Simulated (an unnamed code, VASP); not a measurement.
**MgO: VASP beside the unnamed code**

```
CELL_PARAMETERS angstrom
2.82888 0.00000 0.00000
0.00000 2.82888 0.00000
0.00000 0.00000 5.07290
ATOMIC_POSITIONS crystal
Mg 0.00000 0.00000 0.00000
O 0.50000 0.50000 0.00000
```

Alike in both runs: task relaxation of cell and atoms; functional PBE; k mesh 10 × 10 × 6; occupations gaussian, width 0.02 eV; no spin polarisation.

```csv
,VASP,unnamed code
version,VASP 6.6.1,unnamed code
potentials or method,"VASP PAW PBE potentials, release 64 (Mg_sv, O), cutoff 600 eV","scalar-relativistic, plane waves, PAW"
valence electrons in the cell,16,16
```

VASP gave:

- gap on the k mesh at the Fermi level, each at its own relaxed structure (eV): 2.04
- relaxed volume (Å³/atom): 17.22
- relaxed cell length with the largest relative difference (Å): 4.309

**Question.** Which values does the unnamed code return?

**Answer.** gap on the k mesh at the Fermi level, each at its own relaxed structure (eV): 2.28; relaxed volume (Å³/atom): 20.30; relaxed cell length with the largest relative difference (Å): 5.073.

One of these differences is far larger than is usual between the two programs; its cause wasn't traced.

Noted on VASP's run: the cutoff is short for stress, so the pressure is rough; the volume moved by over 15 % at a fixed basis, so the end points are rough.

Refining the calculation:

A setting needs another look in the VASP run above. ENCUT = 600 eV leaves little margin over the default cutoff (ENMAX) of the Mg_sv potential. An incomplete basis shows most in the stress, where it acts as a false pressure (Pulay stress), and so also in a relaxed cell. The usual choice for stresses is about 1.3 times the largest ENMAX.

The run was repeated with this line in the INCAR, and nothing else changed:

```
ENCUT = 650
```

|  | first run | second run |
| --- | --- | --- |
| relaxed volume per atom (Å³) | 17.22 | 17.61 |
| relaxed length of the third cell vector (Å) | 4.309 | 4.407 |
| gap on the k mesh (eV) | 2.04 | 2.08 |

With the change the relaxed volume per atom grows by 0.39 Å³ (2.3 %). As far as this setting goes, the second run's values are the better ones. But the second run ends far from its input cell, whose plane waves it kept, so it should be relaxed again from there. The other settings and the input cell are as before, and weren't tested.

Both runs used VASP 6.6.1, the later one in a build with local bug fixes that don't change this comparison.

Launch commands:

- VASP: `mpirun -np 1 vasp_std > vasp.out`
- unnamed code: `dft run input.yaml --threads 1 --pin off --max-ram 2560MiB --backend cpu --events-out ev --progress --plain --runs-dir out`
